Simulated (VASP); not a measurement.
# PbS (C2/m) in VASP: G0W0 quasiparticle levels with r2SCAN

Aim: the G0W0 quasiparticle levels of PbS with r2SCAN.

Program: VASP 6.6.1. These are calculated values, not measurements. Logs are shortened: lines on timing, memory, paths and dates and some standing lists are left out, and cuts for length are marked.

## (1) The cell of the first run

The typed cell holds 4 atoms: a = 4.199 Å, b = 4.199 Å, c = 5.955 Å, α = 90.03°, β = 90.03°, γ = 90.00°.

## (2) G0W0 quasiparticle levels, r2SCAN

POSCAR

```
PbS
1.0
    2.9546857060     -2.9689146782      0.2885111679
    2.9546857060      2.9689146782      0.2885111679
   -0.5835654437      0.0000000000      5.9261898233
Pb S
2 2
Direct
    0.7499848511      0.7499848511      0.7500022177
    0.2500151489      0.2500151489      0.2499977823
    0.2500793338      0.2500793338      0.7500269652
    0.7499206662      0.7499206662      0.2499730348
```

INCAR.step1

```
PREC     = Accurate       # precision mode
ENCUT    = 500            # plane-wave cutoff, eV
EDIFF    = 1E-8           # SCF threshold, eV
ISMEAR   = 0              # smearing method
SIGMA    = 0.01           # smearing width, eV
LREAL    = False          # projectors in reciprocal space
LASPH    = True           # aspherical terms in the spheres
NELM     = 60             # most SCF steps
ALGO     = Normal         # electronic algorithm
LWAVE    = True           # write WAVECAR
LCHARG   = False          # write CHGCAR
METAGGA  = R2SCAN         # meta-GGA
LMIXTAU  = True
```

INCAR.step2

```
PREC     = Accurate       # precision mode
ENCUT    = 500            # plane-wave cutoff, eV
EDIFF    = 1E-8           # SCF threshold, eV
ISMEAR   = 0              # smearing method
SIGMA    = 0.01           # smearing width, eV
LREAL    = False          # projectors in reciprocal space
LASPH    = True           # aspherical terms in the spheres
NELM     = 1              # most SCF steps
ALGO     = Exact          # electronic algorithm
LWAVE    = True           # write WAVECAR
LCHARG   = False          # write CHGCAR
METAGGA  = R2SCAN         # meta-GGA
LMIXTAU  = True         
NBANDS   = 192            # bands
LOPTICS  = True           # frequency-dependent dielectric function
ISTART   = 1
```

INCAR.step3

```
PREC     = Accurate       # precision mode
ENCUT    = 500            # plane-wave cutoff, eV
EDIFF    = 1E-8           # SCF threshold, eV
ISMEAR   = 0              # smearing method
SIGMA    = 0.01           # smearing width, eV
LREAL    = False          # projectors in reciprocal space
LASPH    = True           # aspherical terms in the spheres
ALGO     = EVGW0          # electronic algorithm
LWAVE    = False          # write WAVECAR
LCHARG   = False          # write CHGCAR
METAGGA  = R2SCAN         # meta-GGA
LMIXTAU  = True         
NELMGW   = 1            
NBANDS   = 192            # bands
ENCUTGW  = 80.0           # cutoff of the response function
NOMEGA   = 48             # frequency points
PRECFOCK = Fast         
ISTART   = 1            
NBANDSGW = 30
```

KPOINTS

```
regular mesh
0
Gamma
  4 4 2
```

Potentials or basis: VASP PAW PBE potentials, release 64 (Pb_d_GW, S_GW).

Command:

```sh
cat potpaw_PBE.64/Pb_d_GW/POTCAR potpaw_PBE.64/S_GW/POTCAR > POTCAR
cp INCAR.step1 INCAR
mpirun -np 1 vasp_std > vasp.out
cp INCAR.step2 INCAR
mpirun -np 1 vasp_std > vasp.out
cp INCAR.step3 INCAR
mpirun -np 1 vasp_std > vasp.out
```

OUTCAR:

```text
PREC = Accurate
   ENCUT = 500
   EDIFF = 1E-8
   ISMEAR = 0
   LREAL = False
   LASPH = True
   METAGGA = R2SCAN
   NELMGW = 1
   ENCUTGW = 80.0
   PRECFOCK = Fast
   ISTART = 1

 ion  position               nearest neighbor table
   1  0.750  0.750  0.750-
   2  0.250  0.250  0.250-
   3  0.250  0.250  0.750-
   4  0.750  0.750  0.250-

  LATTYP: Found a base centered monoclinic cell.
 ALAT       =     5.9374763377
 B/A-ratio  =     1.0000594560
 C/A-ratio  =     1.0029266102
 COS(beta)  =    -0.0008191085

  Lattice vectors:

 A1 = (   2.9546857060,  -2.9689146782,   0.2885111679)
 A2 = (   2.9546857060,   2.9689146782,   0.2885111679)
 A3 = (  -0.5835654437,   0.0000000000,   5.9261898233)

Analysis of symmetry for initial positions (statically):
=====================================================================
 Subroutine PRICEL returns:
 Original cell was already a primitive cell.

 Routine SETGRP: Setting up the symmetry group for a
 base centered monoclinic supercell.

 Subroutine GETGRP returns: Found  4 space group operations
 (whereof  4 operations were pure point group operations)
 out of a pool of  4 trial point group operations.

The static configuration has the point symmetry C_2h.

Analysis of symmetry for dynamics (positions and initial velocities):
=====================================================================
 Subroutine PRICEL returns:
 Original cell was already a primitive cell.

 Routine SETGRP: Setting up the symmetry group for a
 base centered monoclinic supercell.

 Subroutine GETGRP returns: Found  4 space group operations
 (whereof  4 operations were pure point group operations)
 out of a pool of  4 trial point group operations.

The dynamic configuration has the point symmetry C_2h.

 Subroutine INISYM returns: Found  4 space group operations
 (whereof  4 operations are pure point group operations),
 and found     1 'primitive' translations

----------------------------------------------------------------------------------------

                                     Primitive cell

  volume of cell :     104.9713

[... 44 lines left out ...]

 Found     14 irreducible k-points:

 Following reciprocal coordinates:
            Coordinates               Weight
  0.000000  0.000000  0.000000      1.000000
  0.250000  0.000000  0.000000      4.000000
  0.500000  0.000000  0.000000      2.000000
  0.250000  0.250000  0.000000      2.000000
  0.500000  0.250000  0.000000      4.000000
 -0.250000  0.250000  0.000000      2.000000
  0.500000  0.500000  0.000000      1.000000
  0.000000  0.000000  0.500000      1.000000
  0.250000  0.000000  0.500000      4.000000
  0.500000  0.000000  0.500000      2.000000
  0.250000  0.250000  0.500000      2.000000
  0.500000  0.250000  0.500000      4.000000
 -0.250000  0.250000  0.500000      2.000000
  0.500000  0.500000  0.500000      1.000000
   k-points           NKPTS =     14   k-points in BZ     NKDIM =     32   number of bands    NBANDS=    192
   number of dos      NEDOS =    301   number of ions     NIONS =      4
   total plane-waves  NPLWV =  49152
   dimension x,y,z NGX =    32 NGY =   32 NGZ =   48
   dimension x,y,z NGXF=    64 NGYF=   64 NGZF=   96
   ions per type =               2   2
   NGX,Y,Z   is equivalent  to a cutoff of  12.67, 12.67, 13.40 a.u.
   NGXF,Y,Z  is equivalent  to a cutoff of  25.34, 25.34, 26.80 a.u.
 SYSTEM =  unknown system
   PREC   = accura    normal or accurate (medium, high low for compatibility)
   ISTART =      1    job   : 0-new  1-cont  2-samecut
   ICHARG =      0    charge: 1-file 2-atom 10-const
   ISPIN  =      1    spin polarized calculation?
   LNONCOLLINEAR =      F non collinear calculations
   LSORBIT =      F    spin-orbit coupling
   LASPH  =      T    aspherical Exc in radial PAW
   ENCUT  =  500.0 eV  36.75 Ry    6.06 a.u.   7.65  7.65 10.86*2*pi/ulx,y,z
   NELM   =     60;   NELMIN=  2; NELMDL=  0     # of ELM steps
   EDIFF  = 0.1E-07   stopping-criterion for ELM
   LREAL  =      F    real-space projection
   EDIFFG = 0.1E-06   stopping-criterion for IOM
   NSW    =      0    number of steps for IOM
   IBRION =     -1    ionic relax: 0-MD 1-quasi-New 2-CG
   NFREE  =      0    steps in history (QN), initial steepest desc. (CG)
   ISIF   =      0    stress and relaxation
   ISYM   =      3    0-nonsym 1-usesym 2-fastsym
   POTIM  = 0.5000    time-step for ionic-motion
   TEBEG  =    0.0;   TEEND  =   0.0 temperature during run
   PSTRESS=    0.0 pullay stress
   NELECT =      44.0000    total number of electrons
   NUPDOWN=      -1.0000    fix difference up-down
   EMIN   =  10.00;   EMAX   =-10.00  energy-range for DOS
   EFERMI =   0.00;   METHOD = LEGACY
   ISMEAR =     0;   SIGMA  =   0.01  broadening in eV -4-tet -1-fermi 0-gaus
   EFERMI_NEDOS =   21; number of points for ismear=-14 and -15
   IALGO  =     38    algorithm
   IMIX   =      4    mixing-type and parameters
     AMIX     =   0.40;   BMIX     =  1.00
     AMIX_MAG =   1.60;   BMIX_MAG =  1.00
  volume/ion in A,a.u.               =      26.24       177.10
  Fermi-wavevector in a.u.,A,eV,Ry     =   1.225187  2.315267 20.423462  1.501082
  Thomas-Fermi vector in A             =   2.360234
   LORBIT       =      0    0 simple, 1 ext, 2 COOP (PROOUT), +10 PAW based schemes
   METAGGA = R2SCAN    functional components
   LHFCALC =     T    Hartree Fock is set to
   PRECFOCK=fast      Normal, Fast or Accurate (Low or Medium for compatibility)
   ENCUT4O =  -1.0   cutoff for four orbital integrals eV
   NKREDX  =     1    reduce k-point grid by
   NKREDY  =     1    reduce k-point grid by
   NKREDZ  =     1    reduce k-point grid by
   AEXX    =    1.0000 exact exchange contribution
   HFSCREEN=    0.0000 screening length (either q_TF or 0.3 A-1)
   HFSCREENC=   0.0000 screening length for correlation (either q_TF or 0.3 A-1)
   ENCUTFOCK=  -1.0 apply spherical cutoff to Coloumb kernel
   IVDW    =     0    specifies the selected vdW correction
   LEPSILON=     F    determine dielectric tensor
   LRPA    =     F    only Hartree local field effects (RPA)
   LRPAFORCE           =     F    calculate RPA forces
   ENCUTGW             =  80.0    cutoff for response function in eV
   ENCUTGWSOFT         =  64.0    soft cutoff for Coulomb kernel in GW response function in eV
   ENCUTLF             =  -1.0    cutoff for local field effects
   NELMGW              =     1    number of iterations in solving QP/BSE equation
   NELMHF              =     1    number of iterations in the inner HF iteration
   NKREDLFX            =     1    NKREDLFY  =   1   NKREDLFZ  =   1
 non-spin polarized calculation
 Gauss-broadening in eV      SIGMA  =   0.01
  energy-cutoff  :      500.00
  volume of cell :      104.97
 maximum number of plane-waves:      2701
 NGX is ok and might be reduce to    32
  NGX = 18; NGY = 18; NGZ = 28
   NGX = 15   NGY = 15   NGZ = 21
 maximum number of plane-waves:       184
 NGX is ok and might be reduce to    14

 QP shifts <psi_nk| G(iteration)W_0 |psi_nk>: iteration 1
 for sc-GW calculations column KS-energies equals QP-energies in previous step
 and V_xc(KS)=  KS-energies - (<T + V_ion + V_H > + <T+V_H+V_ion>^1  + <V_x>^1)

 k-point   1 :       0.0000    0.0000    0.0000
  band No.  KS-energies  QP-energies   sigma(KS)   V_xc(KS)     V^pw_x(r,r')   Z            occupation Imag(sigma)

      1    -138.6749    -163.9928     -29.4450       2.3824     -36.1715       0.7955       2.0000       1.1299
      2    -138.6749    -163.9928     -29.4450       2.3824     -36.1715       0.7955       2.0000       1.1299
      3     -13.9848     -21.8561     -20.4899     -10.8174     -25.2011       0.8138       2.0000       1.1888
      4     -13.8314     -22.0572     -20.7676     -10.6576     -25.2464       0.8136       2.0000       1.0229
      5     -13.8314     -22.0572     -20.7676     -10.6576     -25.2464       0.8136       2.0000       1.0229
      6     -13.8314     -22.0572     -20.7676     -10.6576     -25.2464       0.8136       2.0000       1.0229
[... 464 lines left out ...]
     29      12.1839      12.4894      -8.8270      -9.1867      -4.6712       0.8495       0.0000      -0.9359
     30      12.1839      12.4894      -8.8270      -9.1867      -4.6712       0.8495       0.0000      -0.9359
```

OUTCAR.step2:

```text
PREC = Accurate
   ENCUT = 500
   EDIFF = 1E-8
   ISMEAR = 0
   LREAL = False
[... 1072 lines left out ...]
     0.00000    36.82621    36.75917    44.61828     0.00000     0.00000    -0.72019
     2.61126     6.36704     5.90664    52.61822     0.00000     0.00000    -4.60888
     5.22253    -7.14292    -7.06991   -14.52948     0.00000     0.00000     0.74468
     7.83379     0.86907     0.87353    -0.49752     0.00000     0.00000     0.09660
    10.44505    -1.71683    -1.71426    -1.54704     0.00000     0.00000    -0.03648
    13.05632    -0.78749    -0.78098    -1.50185     0.00000     0.00000     0.06229
[... 92 lines left out ...]
   255.90378     0.98922     0.98924     0.98793     0.00000     0.00000     0.00013
   258.51504     0.98945     0.98946     0.98818     0.00000     0.00000     0.00013
```

Wall time 26 min (1 thread of Intel Xeon Platinum 8559C (Emerald Rapids), shared host); peak memory 2.3 GiB.

What came out:

| Property | Result |
| --- | --- |
| Quasiparticle gap | 1.33 eV |
| Least direct quasiparticle gap | 1.33 eV |
| Band gap of the starting levels on the mesh | 0.63 eV |
| Least direct gap of the starting levels on the mesh | 0.63 eV |

Caveat: the k points lie up to 0.53 Å⁻¹ apart; screening cutoff and mesh are small and nothing is extrapolated, so the quasiparticle values aren't converged; spin-orbit coupling is left out, which moves the levels of the heavy elements.

Refining the calculation:

The output of the VASP run above holds a warning:

```
Automatic setting of frequency mesh for GW failed. Frequency mesh
properly not suitable for determining QP energies. Consider
increasing number of kpoints.
```

The frequency grid, with NOMEGA = 48 and OMEGAMAX left to VASP, is too coarse for a Kohn–Sham gap of 0.63 eV. The warning speaks of k-points, but it appears when OMEGAMAX/NOMEGA is more than about half the Kohn–Sham gap, and a denser frequency grid ends it on the same k mesh.

The run was repeated with these lines in the INCAR, all else as before:

```
NOMEGA = 112
OMEGAMAX = 30
```

The warning no longer appears. A third run, with NOMEGA = 208, tests whether that is enough.

|  | first run | second run | third run |
| --- | --- | --- | --- |
| quasiparticle gap (eV) | 1.33 | 0.72 | 0.70 |

The coarse grid made the gap 0.61 eV wider than the second run's. Refining further moves it by only 0.02 eV, so about 0.70 eV is the value to keep from these settings. The k mesh, the bands and the response cutoff are unchanged, so this says nothing about their convergence.

All runs used VASP 6.6.1, the later ones in a build with local bug fixes that don't change this comparison. The second took 31 min on one core of an Intel Xeon 6975P-C, on a shared host.
